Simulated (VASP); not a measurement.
# The defect Ni_Mg in MgH2 (P4_2/mnm), part 3 of 11

How easily does the defect Ni_Mg form in MgH2 (P4_2/mnm)? The host is relaxed first, then a supercell is run with and without the defect. The start is a computed cell from the Materials Project.

VASP 6.6.1, plane waves and PAW; the level of theory is named at each step.

So far. Step 2 (Relaxing the host crystal): The run ended after 3 ionic steps, 0.001 eV below its first step, once forces and stress met EDIFFG = -0.02. The relaxed cell has a = 4.454, c = 2.986 Å (conventional setting).

## (3) Screening in the host (continued)

Level of this step: PBEsol; plane waves and PAW (Mg, H) (VASP).

From OUTCAR (step 3):

```text
  LATTYP: Found a simple tetragonal cell.
 ALAT       =     4.4544050348
 C/A-ratio  =     0.6704450443

 Found     18 irreducible k-points:

   k-points           NKPTS =     18   k-points in BZ     NKDIM =     18   number of bands    NBANDS=     10

   ENCUT  =  300.0 eV  22.05 Ry    4.70 a.u.   6.29  6.29  4.22*2*pi/ulx,y,z

   NELECT =       8.0000    total number of electrons

  Total       -0.2902465     -0.2902465     -0.0920838      0.0000000      0.0000000      0.0000000
  in kB       -7.8477525     -7.8477525     -2.4897818      0.0000000      0.0000000      0.0000000
  external PRESSURE =      -6.0617623 kB  Pullay stress =       0.0000000 kB

  energy-cutoff  :      300.00
  volume of cell :       59.26
      direct lattice vectors                 reciprocal lattice vectors
     4.454405035  0.000000000  0.000000000     0.224496873  0.000000000  0.000000000
     0.000000000  4.454405035  0.000000000     0.000000000  0.224496873  0.000000000
     0.000000000  0.000000000  2.986433781     0.000000000  0.000000000  0.334847538

 POSITION                                       TOTAL-FORCE (eV/Angst)
 -----------------------------------------------------------------------------------
      2.22720      2.22720      1.49322         0.000000      0.000000      0.000000
      0.00000      0.00000      0.00000         0.000000      0.000000      0.000000
      3.09859      3.09859      0.00000         0.002831      0.002831      0.000000
      3.58302      0.87139      1.49322        -0.002831      0.002831      0.000000
      1.35581      1.35581      0.00000        -0.002831     -0.002831      0.000000
      0.87139      3.58302      1.49322         0.002831     -0.002831      0.000000
 -----------------------------------------------------------------------------------
    total drift:                                0.000000     -0.000000     -0.000000

 MACROSCOPIC STATIC DIELECTRIC TENSOR (including local field effects in DFT)
 ------------------------------------------------------
           4.155986    -0.000000     0.000000
          -0.000000     4.155986     0.000000
           0.000000     0.000000     4.149202
 ------------------------------------------------------

 PIEZOELECTRIC TENSOR (including local field effects)  for field in x, y, z        (C/m^2)
          XX          YY          ZZ          XY          YZ          ZX
  --------------------------------------------------------------------------------
  x     0.00000     0.00000     0.00000     0.00000     0.00000     0.00000
  y     0.00000     0.00000     0.00000     0.00000     0.00000     0.00000
  z     0.00000     0.00000     0.00000     0.00000     0.00000     0.00000

 BORN EFFECTIVE CHARGES (including local field effects) (in |e|, cummulative output)
 ---------------------------------------------------------------------------------
 ion    1
    1     1.83456    -0.11373     0.00000
    2    -0.11373     1.83456     0.00000
    3     0.00000     0.00000     1.92291
 ion    2
    1     1.83456     0.11373     0.00000
    2     0.11373     1.83456     0.00000
    3     0.00000     0.00000     1.92291
 ion    3
    1    -0.91728    -0.20685     0.00000
    2    -0.20685    -0.91728     0.00000
    3     0.00000     0.00000    -0.96145
 ion    4
    1    -0.91728     0.20685     0.00000
    2     0.20685    -0.91728     0.00000
    3     0.00000     0.00000    -0.96145
 ion    5
    1    -0.91728    -0.20685     0.00000
    2    -0.20685    -0.91728     0.00000
    3     0.00000     0.00000    -0.96145
 ion    6
    1    -0.91728     0.20685     0.00000
    2     0.20685    -0.91728     0.00000
    3     0.00000     0.00000    -0.96145

 Eigenvectors and eigenvalues of the dynamical matrix
 ----------------------------------------------------

   1 f  =   45.448230 THz   285.559649 2PiTHz 1515.989764 cm-1   187.958691 meV
             X         Y         Z           dx          dy          dz
      2.227203  2.227203  1.493217     0.000000    0.000000   -0.000000
      0.000000  0.000000  0.000000     0.000000    0.000000    0.000000
      3.098591  3.098591  0.000000    -0.353553   -0.353553    0.000000
      3.583016  0.871389  1.493217    -0.353553    0.353553    0.000000
      1.355814  1.355814  0.000000     0.353553    0.353553   -0.000000
      0.871389  3.583016  1.493217     0.353553   -0.353553    0.000000

   2 f  =   40.571372 THz   254.917447 2PiTHz 1353.315293 cm-1   167.789636 meV
             X         Y         Z           dx          dy          dz
      2.227203  2.227203  1.493217     0.000000    0.000000   -0.000000
      0.000000  0.000000  0.000000     0.000000    0.000000    0.000000
      3.098591  3.098591  0.000000    -0.353553   -0.353553    0.000000
      3.583016  0.871389  1.493217     0.353553   -0.353553    0.000000
      1.355814  1.355814  0.000000     0.353553    0.353553   -0.000000
      0.871389  3.583016  1.493217    -0.353553    0.353553    0.000000

   3 f  =   37.748499 THz   237.180813 2PiTHz 1259.154384 cm-1   156.115177 meV
             X         Y         Z           dx          dy          dz
      2.227203  2.227203  1.493217    -0.055536   -0.098742   -0.000000
      0.000000  0.000000  0.000000    -0.043530   -0.092523    0.000000
      3.098591  3.098591  0.000000     0.492165    0.427479    0.000000
      3.583016  0.871389  1.493217    -0.247870    0.044177    0.000000
[...]
0.871389  3.583016  1.493217     0.000000    0.000000    0.493679

   6 f  =   30.898732 THz   194.142460 2PiTHz 1030.670766 cm-1   127.786831 meV
             X         Y         Z           dx          dy          dz
      2.227203  2.227203  1.493217     0.000000    0.000000    0.000000
      0.000000  0.000000  0.000000     0.000000    0.000000    0.000000
      3.098591  3.098591  0.000000    -0.000000    0.000000   -0.705051
      3.583016  0.871389  1.493217    -0.000000   -0.000000   -0.053885
      1.355814  1.355814  0.000000     0.000000   -0.000000    0.705051
      0.871389  3.583016  1.493217     0.000000    0.000000    0.053885

   7 f  =   30.898732 THz   194.142460 2PiTHz 1030.670766 cm-1   127.786831 meV
             X         Y         Z           dx          dy          dz
      2.227203  2.227203  1.493217    -0.000000    0.000000    0.000000
      0.000000  0.000000  0.000000    -0.000000    0.000000    0.000000
      3.098591  3.098591  0.000000    -0.000000    0.000000   -0.053885
      3.583016  0.871389  1.493217    -0.000000   -0.000000    0.705051
      1.355814  1.355814  0.000000     0.000000    0.000000    0.053885
      0.871389  3.583016  1.493217     0.000000    0.000000   -0.705051

   8 f  =   27.656328 THz   173.769831 2PiTHz  922.515789 cm-1   114.377329 meV
             X         Y         Z           dx          dy          dz
      2.227203  2.227203  1.493217    -0.000000    0.000000   -0.194796
      0.000000  0.000000  0.000000    -0.000000    0.000000   -0.194796
      3.098591  3.098591  0.000000    -0.000000   -0.000000    0.480653
      3.583016  0.871389  1.493217     0.000000    0.000000    0.480653
      1.355814  1.355814  0.000000    -0.000000    0.000000    0.480653
      0.871389  3.583016  1.493217    -0.000000   -0.000000    0.480653

   9 f  =   22.182833 THz   139.378849 2PiTHz  739.939657 cm-1    91.740784 meV
             X         Y         Z           dx          dy          dz
      2.227203  2.227203  1.493217     0.000000    0.000000   -0.000000
      0.000000  0.000000  0.000000     0.000000    0.000000   -0.000000
      3.098591  3.098591  0.000000     0.353553   -0.353553   -0.000000
      3.583016  0.871389  1.493217     0.353553    0.353553   -0.000000
      1.355814  1.355814  0.000000    -0.353553    0.353553    0.000000
      0.871389  3.583016  1.493217    -0.353553   -0.353553   -0.000000

  10 f  =   14.562032 THz    91.495947 2PiTHz  485.737112 cm-1    60.223699 meV
             X         Y         Z           dx          dy          dz
      2.227203  2.227203  1.493217     0.050092    0.022868    0.000000
      0.000000  0.000000  0.000000     0.192789    0.187567   -0.000000
      3.098591  3.098591  0.000000    -0.121065   -0.053565   -0.000000
      3.583016  0.871389  1.493217    -0.477792   -0.465293   -0.000000
      1.355814  1.355814  0.000000    -0.121065   -0.053565    0.000000
      0.871389  3.583016  1.493217    -0.477792   -0.465293   -0.000000

  11 f  =   14.562032 THz    91.495947 2PiTHz  485.737112 cm-1    60.223699 meV
             X         Y         Z           dx          dy          dz
      2.227203  2.227203  1.493217    -0.187567    0.192789    0.000000
      0.000000  0.000000  0.000000    -0.022868    0.050092   -0.000000
      3.098591  3.098591  0.000000     0.465293   -0.477792    0.000000
      3.583016  0.871389  1.493217     0.053565   -0.121065    0.000000
      1.355814  1.355814  0.000000     0.465293   -0.477792    0.000000
      0.871389  3.583016  1.493217     0.053565   -0.121065   -0.000000

  12 f  =    9.120193 THz    57.303861 2PiTHz  304.216886 cm-1    37.718070 meV
             X         Y         Z           dx          dy          dz
      2.227203  2.227203  1.493217     0.640244    0.323931    0.000000
      0.000000  0.000000  0.000000    -0.619458   -0.280618   -0.000000
      3.098591  3.098591  0.000000     0.016313   -0.033264   -0.000000
      3.583016  0.871389  1.493217    -0.067557   -0.073514   -0.000000
      1.355814  1.355814  0.000000     0.016313   -0.033264    0.000000
      0.871389  3.583016  1.493217    -0.067557   -0.073514   -0.000000

  13 f  =    9.120193 THz    57.303861 2PiTHz  304.216886 cm-1    37.718070 meV
             X         Y         Z           dx          dy          dz
      2.227203  2.227203  1.493217     0.280618   -0.619458   -0.000000
      0.000000  0.000000  0.000000    -0.323931    0.640244    0.000000
      3.098591  3.098591  0.000000     0.073514   -0.067557   -0.000000
      3.583016  0.871389  1.493217     0.033264    0.016313    0.000000
      1.355814  1.355814  0.000000     0.073514   -0.067557   -0.000000
      0.871389  3.583016  1.493217     0.033264    0.016313    0.000000
    [... 43 further lines ...]
      1.355814  1.355814  0.000000     0.000000    0.000000   -0.137742
      0.871389  3.583016  1.493217     0.000000    0.000000   -0.137742

 MACROSCOPIC STATIC DIELECTRIC TENSOR IONIC CONTRIBUTION
 ------------------------------------------------------
           7.712933    -0.000000     0.000000
           0.000000     7.712933    -0.000000
           0.000000    -0.000000     3.909454
 ------------------------------------------------------

 ELASTIC MODULI CONTR FROM IONIC RELAXATION (kBar)
 Direction    XX          YY          ZZ          XY          YZ          ZX
 --------------------------------------------------------------------------------
 XX         -65.4115     60.5000     10.4840     -0.0000      0.0000      0.0000
 YY          60.5000    -65.4115     10.4840      0.0000     -0.0000     -0.0000
 ZZ          10.4840     10.4840    -44.7584      0.0000      0.0000      0.0000
 XY          -0.0000      0.0000      0.0000    -11.0479      0.0000      0.0000
 YZ           0.0000     -0.0000      0.0000      0.0000    -72.1986     -0.0000
 ZX           0.0000     -0.0000      0.0000      0.0000     -0.0000    -72.2019
 --------------------------------------------------------------------------------

 PIEZOELECTRIC TENSOR IONIC CONTR  for field in x, y, z        (C/m^2)
          XX          YY          ZZ          XY          YZ          ZX
  --------------------------------------------------------------------------------
  x    -0.00000     0.00000     0.00000    -0.00000     0.00000     0.00000
  y    -0.00000     0.00000     0.00000     0.00000    -0.00000    -0.00000
  z    -0.00000     0.00000     0.00000    -0.00000     0.00000    -0.00000

[... 3 parts as in an earlier step ...]

[... 3 further parts left out ...]
```

Energies printed during the response cycles are not total energies of the cell.

Numbers from this step:

```
pressure of the cell           : -0.6062 GPa
largest force of the cell      : 0.004004 eV/Å
Fermi energy                   : -0.1947 eV
gap on the k-mesh              : 4.201 eV
least direct gap on the k-mesh : 4.569 eV
```

Electronic dielectric tensor with local fields:

```
4.16 0.00 0.00
0.00 4.16 0.00
0.00 0.00 4.15
```

Ionic part of the static dielectric tensor:

```
7.71 0.00 0.00
0.00 7.71 0.00
0.00 0.00 3.91
```

Born effective charge (e), principal values of the symmetric part by kind of site:

| atom | atoms with these values | low | middle | high | mean |
| --- | --- | --- | --- | --- | --- |
| Mg1 | 2 | 1.72 | 1.92 | 1.95 | 1.86 |
| H3 | 4 | -1.12 | -0.96 | -0.71 | -0.93 |

In full for Mg1:

```
 1.83 -0.11  0.00
-0.11  1.83  0.00
 0.00  0.00  1.92
```

Lines of the infrared spectrum (strongest = 100):

| position (cm⁻¹) | lines merged | squared mode dipole, relative |
| --- | --- | --- |
| 184 | 1 | 0.0 |
| 208 | 1 | 0.0 |
| 304 | 2 | 1.3 |
| 486 | 2 | 91 |
| 740 | 1 | 0.0 |
| 923 | 1 | 100 |
| 1031 | 2 | 0.0 |
| 1163 | 1 | 0.0 |
| 1259 | 2 | 98 |
| 1353 | 1 | 0.0 |
| 1516 | 1 | 0.0 |

The electrons screen with a mean of 4.15 and the ions add 6.45; the sum enters the correction.

Wall times in the study that this comes from, which may hold more runs than are used here (VASP), all on 1 × NVIDIA H100 80GB HBM3 (shared with other runs) with 1 MPI rank × 5 threads of AMD EPYC 7R13 (Zen 3), shared host:

| run | level | formula | atoms | charge | k-mesh | cutoff | runs | wall time |
| --- | --- | --- | --- | --- | --- | --- | --- | --- |
| cell relaxation | PBEsol | MgH2 | 6 | 0 | 3×3×5 | 350 eV | 1 | 14 s |
| DFPT phonons and dielectric response | PBEsol | MgH2 | 6 | 0 | 4×4×5 | 300 eV | 1 | 2.3 min |
| SCF | PBEsol | MgH2 | 72 | 0 | 2×2×2 | 300 eV | 1 | 73 s |
| cell relaxation | PBEsol | Mg | 2 | 0 | 10×10×5 | 300 eV | 1 | 2.5 min |
| cell relaxation | PBEsol, spin-polarised | Ni | 1 | 0 | 13×13×13 | 300 eV | 1 | 10 min |
| relaxation of atoms | PBEsol | H | 2 | 0 | 1×1×1 | 300 eV | 1 | 5.6 s |
| relaxation of atoms | PBEsol, spin-polarised | Mg23NiH48 | 72 | 0 | 2×2×2 | 300 eV | 2 | 17 to 20 min each |
| partial density | PBEsol, spin-polarised | Mg23NiH48 | 72 | 0 | 2×2×2 | 300 eV | 2 | 5 s each |
| relaxation of atoms | PBEsol, spin-polarised | Mg23NiH48 | 72 | -1 | 2×2×2 | 300 eV | 1 | 13 min |
| partial density | PBEsol, spin-polarised | Mg23NiH48 | 72 | -1 | 2×2×2 | 300 eV | 1 | 5 s |
| relaxation of atoms | PBEsol, spin-polarised | Mg23NiH48 | 72 | +1 | 2×2×2 | 300 eV | 1 | 19 min |
| partial density | PBEsol, spin-polarised | Mg23NiH48 | 72 | +1 | 2×2×2 | 300 eV | 1 | 5.4 s |

(Part 3 of 11 ends here.)

[Lines on the potential files, build, host, timing and source positions are cut from VASP's logs without a mark.]

[Logs are printed without paths, hosts, clocks, repeated set-up lines and the standing remarks that a program may print on its own settings, such as how far it seeks lower states.]

[Hosts, paths, dates, database ids (printed as entryN), source tags and the programs' standing remarks are cut or masked in the printed files.]

[In band tables of VASP the shares of atoms and orbitals are scaled to a sum of 1 inside the atoms' spheres.]

[Runs that stopped without an error message from VASP are left out.]
